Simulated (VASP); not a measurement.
# Cu2O (Cuprite) with PBEsol: from relaxation to properties, part 2 of 2

How well does PBEsol reproduce what experiment finds for Cu2O (Cuprite)? The cell is relaxed first, and properties follow on it. The start is a cell from a database of measured crystal structures.

VASP 6.6.1, plane waves and PAW; the level of theory is named at each step.

So far, least gap on mesh and path (eV): step 5 (bands along the symmetry lines (PBEsol)) 0.549. The relaxed cell has a = 4.233 Å (conventional setting).

### Step 8. Optical spectrum (PBEsol)

LOPTICS sums transitions from filled to empty bands. The mesh is finer than in the run before. NBANDS is raised for it.

INCAR reads:

```
SYSTEM = Cu2O
PREC = Accurate
ENCUT = 520
EDIFF = 1E-06
NELM = 100
ISMEAR = 0
SIGMA = 0.05
LREAL = .FALSE.
ALGO = Normal
GGA = PS
NBANDS = 76
LASPH = .TRUE.
LORBIT = 11
LWAVE = .FALSE.
LCHARG = .FALSE.
KPAR = 4
LOPTICS = .TRUE.
NEDOS = 1500
CSHIFT = 0.1
```

POSCAR reads:

```
Cu2O
1.0
    4.2328119204      0.0000000000      0.0000000000
    0.0000000000      4.2328119204      0.0000000000
    0.0000000000      0.0000000000      4.2328119204
Cu O
4 2
Direct
    0.2500000000      0.2500000000      0.2500000000
    0.2500000000      0.7500000000      0.7500000000
    0.7500000000      0.7500000000      0.2500000000
    0.7500000000      0.2500000000      0.7500000000
    0.0000000000      0.0000000000      0.0000000000
    0.5000000000      0.5000000000      0.5000000000
```

KPOINTS reads:

```
Automatic mesh
0
Gamma
8 8 8
0 0 0
```

PAW data sets: Cu and O (PBE family, release 64).

The run is started by

```console
mpirun -np 4 vasp_std
```

The job ended after 20 s (4 MPI ranks of Intel Xeon 6975P-C (Granite Rapids), shared host; peak memory 1.6 GiB; 71 s of CPU time).

With so small a gap the low-energy part of the spectrum hangs on the few k-points near the gap and is not converged. These are independent-particle spectra without excitons or local fields, and fine structure depends on the mesh and on CSHIFT.

This step gave:

```
SCF cycles           : 13
bands                : 76
irreducible k-points : 35
Fermi energy         : 5.028 eV
pressure             : 0.1955 GPa
```

The imaginary dielectric function, xx has structure finer than the step of the table below, so its rows give means over 1 eV, whole bins alone (the curve runs from 0 to 25.0 eV). Peaks (eV: height): 1.4: 4.78, 1.9: 4.43, 3.1: 14.5, 3.6: 12.3.

Table of imaginary dielectric function, xx by photon energy; means over each step:

photon energy (eV), imaginary dielectric function, xx and a bar:
```
        1        1.9 ####
        2        4.0 ##########
        3       11.2 ##############################
        4       10.5 ############################
        5        4.9 ############
        6        3.5 ########
        7        2.7 ######
        8        3.4 ########
        9        2.3 #####
       10        2.0 ####
       11        1.9 ####
       12        1.7 ###
       13        1.4 ##
       14        1.2 ##
       15        1.2 ##
       16        1.1 ##
       17        1.0 #
       18        1.1 ##
       19        1.0 #
       20        0.7 #
       21        0.7 
       22        0.6 
       23        0.6 
       24        0.5
```

Table of real dielectric function, xx by photon energy:

| photon energy (eV) | real dielectric function, xx |
| --- | --- |
| 0 | 10.0 |
| 1 | 12.3 |
| 2 | 10.6 |
| 3 | 10.1 |
| 4 | 0.820 |
| 5 | -1.06 |
| 6 | -0.242 |
| 7 | 0.643 |
| 8 | 0.189 |
| 9 | 0.386 |
| 10 | 0.379 |
| 11 | 0.220 |
| 12 | 0.0141 |
| 13 | 0.372 |
| 14 | 0.319 |
| 15 | 0.493 |
| 16 | 0.499 |
| 17 | 0.520 |
| 18 | 0.419 |
| 19 | 0.409 |
| 20 | 0.349 |
| 21 | 0.445 |
| 22 | 0.435 |
| 23 | 0.623 |
| 24 | 0.647 |

The mean of ε2 over directions passes 5 % of its top at 0.93 eV, against a least direct gap of 0.55 eV on this mesh, so the first direct transitions are weak, forbidden or few.

### Step 9. Field gradients at the nuclei (PBEsol)

Field gradients probe how far the charge around each nucleus departs from cubic symmetry; LASPH keeps the non-spherical terms inside the spheres.

INCAR reads:

```
SYSTEM = Cu2O
PREC = Accurate
ENCUT = 520
EDIFF = 1E-07
NELM = 100
ISMEAR = 0
SIGMA = 0.05
LREAL = .FALSE.
ALGO = Normal
GGA = PS
NBANDS = 34
LASPH = .TRUE.
LORBIT = 11
LWAVE = .FALSE.
LCHARG = .FALSE.
KPAR = 4
LEFG = .TRUE.
```

POSCAR is that of step 8.

KPOINTS reads:

```
Automatic mesh
0
Gamma
5 5 5
0 0 0
```

The run is started by

```console
mpirun -np 4 vasp_std
```

Elapsed: 7.2 s, on 4 MPI ranks; peak memory 0.7 GiB; 19 s of CPU time.

Numbers from this step:

| Property | Result |
| --- | --- |
| SCF cycles | 16 |
| bands | 34 |
| irreducible k-points | 10 |
| free energy (TOTEN) | -29.96 eV |
| Fermi energy | 5.045 eV |
| pressure | -0.04898 GPa |

Electric field gradients, by row:

| atom | Vxx (V/Å²) | Vyy (V/Å²) | Vzz (V/Å²) | asymmetry |
| --- | --- | --- | --- | --- |
| Cu1 | 36.85 | 36.85 | -73.7 | 0 |
| Cu2 | 36.85 | 36.85 | -73.7 | 0 |
| Cu3 | 36.85 | 36.85 | -73.7 | 0 |
| Cu4 | 36.85 | 36.85 | -73.7 | 0 |
| O5 | 0 | 0 | 0 | - |
| O6 | 0 | 0 | 0 | - |

The largest gradient, -73.70 V/Å², sits on Cu1 and like sites; times the quadrupole moment of a nucleus that has one, it gives the coupling that NMR and NQR see.

### Step 10. Core levels (PBEsol)

Core levels shift with the potential at each site, so they tell like atoms on unlike sites apart.

INCAR: that of step 9 with these lines changed.

```diff
@@ -3,3 +3,3 @@
 ENCUT = 520
-EDIFF = 1E-07
+EDIFF = 1E-06
 NELM = 100
@@ -16,2 +16,2 @@
 KPAR = 4
-LEFG = .TRUE.
+ICORELEVEL = 1
```

POSCAR is that of step 9.

KPOINTS is that of step 9.

The run is started by

```console
mpirun -np 4 vasp_std
```

Wall time 7 s (4 MPI ranks); peak memory 0.7 GiB.

These are scalar-relativistic Kohn-Sham levels of the ground state, with no core hole, so they are not binding energies.

Numbers from this step:

```
SCF cycles                     : 15
pressure                       : -0.07354 GPa
gap on the k-mesh              : 0.5491 eV
least direct gap on the k-mesh : 0.5491 eV
```

Kohn-Sham core levels. Core levels, by row:

| atom | shell | level below the valence-band top (eV) |
| --- | --- | --- |
| Cu1 | 1s | 8848 |
| Cu1 | 2s | 1060 |
| Cu1 | 2p | 915 |
| Cu1 | 3s | 112.2 |
| Cu1 | 3p | 69.6 |
| Cu2 | 1s | 8848 |
| Cu2 | 2s | 1060 |
| Cu2 | 2p | 915 |
| Cu2 | 3s | 112.2 |
| Cu2 | 3p | 69.6 |
| Cu3 | 1s | 8848 |
| Cu3 | 2s | 1060 |
| Cu3 | 2p | 915 |
| Cu3 | 3s | 112.2 |
| Cu3 | 3p | 69.6 |
| Cu4 | 1s | 8848 |
| Cu4 | 2s | 1060 |
| Cu4 | 2p | 915 |
| Cu4 | 3s | 112.2 |
| Cu4 | 3p | 69.6 |
| O5 | 1s | 507.7 |
| O6 | 1s | 507.7 |

Atoms of one element give levels within 0.1 eV of each other.

### Step 11. A semilocal run for the hybrid's start

A hybrid converges badly from random orbitals, so a cheap semilocal run writes a WAVECAR on the same mesh first.

INCAR reads:

```
SYSTEM = Cu2O
PREC = Accurate
ENCUT = 520
EDIFF = 1E-05
NELM = 100
ISMEAR = 0
SIGMA = 0.05
LREAL = .FALSE.
ALGO = Normal
GGA = PS
NBANDS = 34
LASPH = .TRUE.
LORBIT = 11
LWAVE = .TRUE.
LCHARG = .FALSE.
KPAR = 2
NCORE = 2
```

POSCAR is that of step 10.

KPOINTS reads:

```
Automatic mesh
0
Gamma
3 3 3
0 0 0
```

The run is started by

```console
mpirun -np 4 vasp_std
```

Wall time 4.8 s (4 MPI ranks); peak memory 0.59 GiB; 9.2 s of CPU time.

This step gave:

* SCF cycles: 14
* irreducible k-points: 4
* free energy (TOTEN): -29.93 eV
* Fermi energy: 5.056 eV
* pressure: 0.3551 GPa
* gap on the k-mesh: 0.5492 eV
* least direct gap on the k-mesh: 0.5492 eV

The run ends at a pressure of 0.36 GPa.

### Step 12. Band structure (HSE06)

This step: HSE06; plane waves and PAW (Cu, O) (VASP 6.6.1).

HSE06 mixes in a quarter of exact exchange at short range, at far higher cost; in semiconductors this cures much of the gap error, while metals seldom gain.

INCAR reads:

```
SYSTEM = Cu2O
PREC = Accurate
ENCUT = 520
EDIFF = 1E-06
NELM = 100
ISMEAR = 0
SIGMA = 0.05
LREAL = .FALSE.
ALGO = Normal
LHFCALC = .TRUE.
AEXX = 0.25
GGA = PE
HFSCREEN = 0.2
LASPH = .TRUE.
NBANDS = 34
PRECFOCK = Fast
LORBIT = 11
LWAVE = .FALSE.
LCHARG = .FALSE.
KPAR = 2
```

POSCAR is that of step 11.

KPOINTS is that of step 11.

KPOINTS_OPT reads:

```
Line mode
6
Line-mode
Reciprocal
  0.00000000   0.00000000   0.00000000 GAMMA
  0.00000000   0.50000000   0.00000000 X

  0.00000000   0.50000000   0.00000000 X
  0.50000000   0.50000000   0.00000000 M

  0.50000000   0.50000000   0.00000000 M
  0.00000000   0.00000000   0.00000000 GAMMA

  0.00000000   0.00000000   0.00000000 GAMMA
  0.50000000   0.50000000   0.50000000 R

  0.50000000   0.50000000   0.50000000 R
  0.00000000   0.50000000   0.00000000 X

  0.50000000   0.50000000   0.00000000 M
  0.50000000   0.50000000   0.50000000 R
```

The run starts from files that an earlier step left in the folder.

The run is started by

```console
mpirun -np 4 vasp_std
```

The job ended after 5.9 min (4 MPI ranks; peak memory 1.1 GiB; 23 min of CPU time).

The k-mesh is coarse for exact exchange; levels may shift by about 0.1 eV on a finer one.

This step gave:

- SCF cycles: 11
- free energy (TOTEN): -31.66 eV
- Fermi energy: 4.285 eV
- least gap on mesh and path: 2.109 eV
- least direct gap on mesh and path: 2.109 eV

The electronic bands at the labelled points (eV, zero at the valence-band top; v1 is the highest filled band, c1 the lowest empty one):

| point | v4 | v3 | v2 | v1 | c1 | c2 | c3 | c4 |
| --- | --- | --- | --- | --- | --- | --- | --- | --- |
| Γ | -2.32 | 0.00 | 0.00 | 0.00 | 2.11 | 2.46 | 2.46 | 10.24 |
| 0.40 of the way | -2.34 | -1.14 | -0.09 | -0.09 | 2.48 | 3.08 | 3.65 | 9.33 |
| X | -1.77 | -1.77 | -0.33 | -0.33 | 3.91 | 3.91 | 5.67 | 5.67 |
| 0.40 of the way | -1.81 | -1.81 | -0.47 | -0.47 | 3.90 | 3.90 | 5.51 | 5.51 |
| M | -1.79 | -1.79 | -0.71 | -0.71 | 3.41 | 3.41 | 5.58 | 5.58 |
| 0.60 of the way | -2.20 | -1.29 | -0.54 | -0.17 | 2.80 | 3.69 | 4.20 | 7.90 |
| Γ | -2.32 | 0.00 | 0.00 | 0.00 | 2.11 | 2.46 | 2.46 | 10.24 |
| 0.60 of the way | -1.77 | -1.05 | -1.05 | -0.60 | 3.80 | 4.62 | 4.62 | 5.95 |
| R | -0.92 | -0.78 | -0.78 | -0.78 | 3.83 | 3.83 | 3.83 | 6.91 |
| 0.60 of the way | -1.94 | -1.63 | -0.61 | -0.54 | 3.89 | 4.36 | 4.74 | 6.12 |
| X | -1.77 | -1.77 | -0.33 | -0.33 | 3.91 | 3.91 | 5.67 | 5.67 |
| jump to M | -1.79 | -1.79 | -0.71 | -0.71 | 3.41 | 3.41 | 5.58 | 5.58 |
| 0.40 of the way | -1.43 | -1.43 | -0.76 | -0.75 | 3.08 | 4.79 | 5.06 | 5.06 |
| R | -0.92 | -0.78 | -0.78 | -0.78 | 3.83 | 3.83 | 3.83 | 6.91 |

Of the projections kept (Cu, O), the largest for each band there; the rest of the weight can lie on other orbitals:

| point | v4 | v3 | v2 | v1 | c1 | c2 | c3 | c4 |
| --- | --- | --- | --- | --- | --- | --- | --- | --- |
| Γ | Cu 1.00 | Cu 0.86 | Cu 0.86 | Cu 0.86 | Cu 0.85 | Cu 1.00 | Cu 1.00 | Cu 0.64 |
| X | Cu 0.79 | Cu 0.79 | Cu 0.86 | Cu 0.86 | Cu 0.65 | Cu 0.65 | Cu 1.00 | Cu 1.00 |
| M | Cu 0.79 | Cu 0.79 | Cu 0.86 | Cu 0.86 | Cu 0.89 | Cu 0.89 | Cu 0.53 | Cu 0.53 |
| Γ | Cu 1.00 | Cu 0.86 | Cu 0.86 | Cu 0.86 | Cu 0.85 | Cu 1.00 | Cu 1.00 | Cu 0.64 |
| R | Cu 0.98 | Cu 0.91 | Cu 0.91 | Cu 0.91 | Cu 0.57 | Cu 0.57 | Cu 0.57 | Cu 0.66 |
| X | Cu 0.79 | Cu 0.79 | Cu 0.86 | Cu 0.86 | Cu 0.65 | Cu 0.65 | Cu 1.00 | Cu 1.00 |

The gap moves by +1.56 eV against PBEsol, which ran on another mesh.

### Step 13. Bands along the symmetry lines (TB-mBJ)

This step: TB-mBJ; plane waves and PAW (Cu, O) (VASP 6.6.1).

Levels along the symmetry lines show where the bands peak and cross; KPOINTS_OPT computes them in the converged potential. TB-mBJ is a local potential fitted to gaps: it costs far less than a hybrid but gives no energy.

INCAR reads:

```
SYSTEM = Cu2O
PREC = Accurate
ENCUT = 520
EDIFF = 1E-06
NELM = 150
ISMEAR = 0
SIGMA = 0.05
LREAL = .FALSE.
ALGO = Normal
METAGGA = MBJ
LASPH = .TRUE.
NBANDS = 44
LORBIT = 11
LWAVE = .FALSE.
LCHARG = .FALSE.
KPAR = 4
```

POSCAR is that of step 12.

KPOINTS reads:

```
Automatic mesh
0
Gamma
5 5 5
0 0 0
```

KPOINTS_OPT: that of step 12 with these lines changed.

```diff
@@ -1,3 +1,3 @@
 Line mode
-6
+16
 Line-mode
```

The run is started by

```console
mpirun -np 4 vasp_std
```

The job ended after 48 s (4 MPI ranks; peak memory 0.87 GiB; 3 min of CPU time).

This functional is a potential without an energy, so its energies, forces and stress mean nothing and are not read.

Numbers from this step:

| Quantity | Value |
| --- | --- |
| SCF cycles | 59 |
| bands | 44 |
| irreducible k-points | 10 |
| Fermi energy | 6.985 eV |
| least gap on mesh and path | 0.8395 eV |
| least direct gap on mesh and path | 0.8395 eV |

Electronic bands along the path, in eV, zero at the valence-band top; v1 is the highest filled band, c1 the lowest empty one:

| point | v4 | v3 | v2 | v1 | c1 | c2 | c3 | c4 |
| --- | --- | --- | --- | --- | --- | --- | --- | --- |
| Γ | -1.70 | 0.00 | 0.00 | 0.00 | 0.84 | 1.76 | 1.76 | 8.76 |
| 0.47 of the way | -1.75 | -1.16 | -0.12 | -0.12 | 1.28 | 2.53 | 2.84 | 7.80 |
| X | -1.51 | -1.51 | -0.32 | -0.32 | 2.52 | 2.52 | 4.73 | 4.73 |
| 0.47 of the way | -1.54 | -1.54 | -0.46 | -0.46 | 2.58 | 2.58 | 4.37 | 4.37 |
| M | -1.52 | -1.52 | -0.61 | -0.61 | 2.37 | 2.37 | 4.17 | 4.17 |
| 0.53 of the way | -1.77 | -1.19 | -0.51 | -0.22 | 1.65 | 2.92 | 3.38 | 6.24 |
| Γ | -1.70 | 0.00 | 0.00 | 0.00 | 0.84 | 1.76 | 1.76 | 8.76 |
| 0.53 of the way | -1.59 | -0.85 | -0.85 | -0.48 | 2.27 | 3.56 | 3.56 | 5.05 |
| R | -0.81 | -0.57 | -0.57 | -0.57 | 2.86 | 2.86 | 2.86 | 5.37 |
| 0.53 of the way | -1.44 | -1.32 | -0.57 | -0.52 | 2.68 | 3.11 | 3.62 | 4.95 |
| X | -1.51 | -1.51 | -0.32 | -0.32 | 2.52 | 2.52 | 4.73 | 4.73 |
| jump to M | -1.52 | -1.52 | -0.61 | -0.61 | 2.37 | 2.37 | 4.17 | 4.17 |
| 0.47 of the way | -1.09 | -1.09 | -0.71 | -0.59 | 2.22 | 3.73 | 3.73 | 3.79 |
| R | -0.81 | -0.57 | -0.57 | -0.57 | 2.86 | 2.86 | 2.86 | 5.37 |

Of the projections kept (Cu, O), the largest for each band there; the rest of the weight can lie on other orbitals:

| point | v4 | v3 | v2 | v1 | c1 | c2 | c3 | c4 |
| --- | --- | --- | --- | --- | --- | --- | --- | --- |
| Γ | Cu 1.00 | Cu 0.87 | Cu 0.87 | Cu 0.87 | Cu 0.88 | Cu 1.00 | Cu 1.00 | Cu 0.66 |
| X | Cu 0.86 | Cu 0.86 | Cu 0.88 | Cu 0.88 | Cu 0.68 | Cu 0.68 | Cu 1.00 | Cu 1.00 |
| M | Cu 0.87 | Cu 0.87 | Cu 0.89 | Cu 0.89 | Cu 0.90 | Cu 0.90 | Cu 0.56 | Cu 0.56 |
| Γ | Cu 1.00 | Cu 0.87 | Cu 0.87 | Cu 0.87 | Cu 0.88 | Cu 1.00 | Cu 1.00 | Cu 0.66 |
| R | Cu 0.98 | Cu 0.92 | Cu 0.92 | Cu 0.92 | Cu 0.62 | Cu 0.62 | Cu 0.62 | Cu 0.68 |
| X | Cu 0.86 | Cu 0.86 | Cu 0.88 | Cu 0.88 | Cu 0.68 | Cu 0.68 | Cu 1.00 | Cu 1.00 |

The gap moves by +0.29 eV against PBEsol.

### Step 14. What came out

```yaml
relaxed_volume: 12.64 Å³/atom
relaxed_conventional_cell_a_b_c: 4.233, 4.233, 4.233 Å
space_group_after_relaxing_within_0p02_a: Pn-3m (No. 224)
band_gap: 0.549 eV, direct
gap_among_the_points_of_the_dos_mesh_alone_an_upper_bound: 0.549 eV
highest_zone_centre_mode: 653 cm⁻¹
strongest_peak_of_eps_2_mean_over_directions: 3.12 eV
largest_field_gradient_vzz: -73.70 V/Å² on Cu1
shallowest_level_of_the_frozen_cores: Cu1 3p, 69.6 eV deep
band_gap_hse06: 2.11 eV, direct
band_gap_tb_mbj: 0.840 eV, direct
```

**Reading.** With PBEsol, Cu2O (Cuprite) relaxes to 12.64 Å³/atom in space group Pn-3m (held by the symmetry of the run) and has a direct gap of 0.549 eV (2.11 eV with HSE06). Against the listed cell the volume lies -2.5 %. Bands along the symmetry lines (PBEsol): On this path the gap is direct, 0.55 eV, with the valence top at Γ and the conduction bottom at Γ. Zone-centre phonons (PBEsol): The highest mode in this list at Γ, 652.7 cm⁻¹, is mostly motion of O (76 % of the kinetic energy). Band structure (HSE06): On this path the gap is direct, 2.11 eV, with the valence top at Γ and the conduction bottom at Γ. Bands along the symmetry lines (TB-mBJ): On this path the gap is direct, 0.84 eV, with the valence top at Γ and the conduction bottom at Γ. The other levels ran on the cell relaxed with PBEsol, and without spin-orbit coupling unless named. The gaps belong to a cell whose volume lies -2.5 % from the listed one, and gaps move with volume, which bears on their distance from experiment. Semilocal functionals usually underestimate gaps. Modes at Γ alone can't show that the crystal is stable at other wave vectors, and the LO-TO splitting is not included. No search among competing phases was made, and a listed structure need not be the one stable at ambient conditions. All values are for a static lattice at zero temperature.

Calculation against experiment:

```
                  quantity  measured           PBEsol            HSE06           TB-mBJ
    lattice constant a (Å)     4.268   4.233 (-0.8 %)                -                -
band gap (direct gap) (eV)      2.17  0.55 (-1.62 eV)  2.11 (-0.06 eV)  0.84 (-1.33 eV)
```

Cost of the run behind each band gap, in core time: PBEsol 92 s, HSE06 24 min, TB-mBJ 3.2 min.

Measured values from arxiv:1311.4701 (2013) and arxiv:2103.03167 (2021).

**Verdict.** The lattice constant a is off by -0.8 %: fair agreement. For the band gap, of the levels listed nearest comes HSE06 (-0.06 eV, good agreement) and farthest PBEsol (-1.62 eV, a clear miss). Zero-point and thermal motion shift the measured gap. The grades are ours: good and fair within 0.7 and 1.5 % for the lattice constant a. For lattice constants the calculation has a static lattice, without zero-point motion or thermal expansion (measured at up to 293 K).

[Lines on the potential files, build, host, timing and source positions are cut from VASP's logs without a mark.]

[Logs are printed without paths, hosts, clocks, repeated set-up lines and the standing remarks that a program may print on its own settings, such as how far it seeks lower states.]

[Hosts, paths, dates, database ids (printed as entryN), source tags and the programs' standing remarks are cut or masked in the printed files.]

[A measured line is paired with the nearest computed mode of its activity, which favours agreement.]

[In band tables of VASP the shares of atoms and orbitals are scaled to a sum of 1 inside the atoms' spheres.]
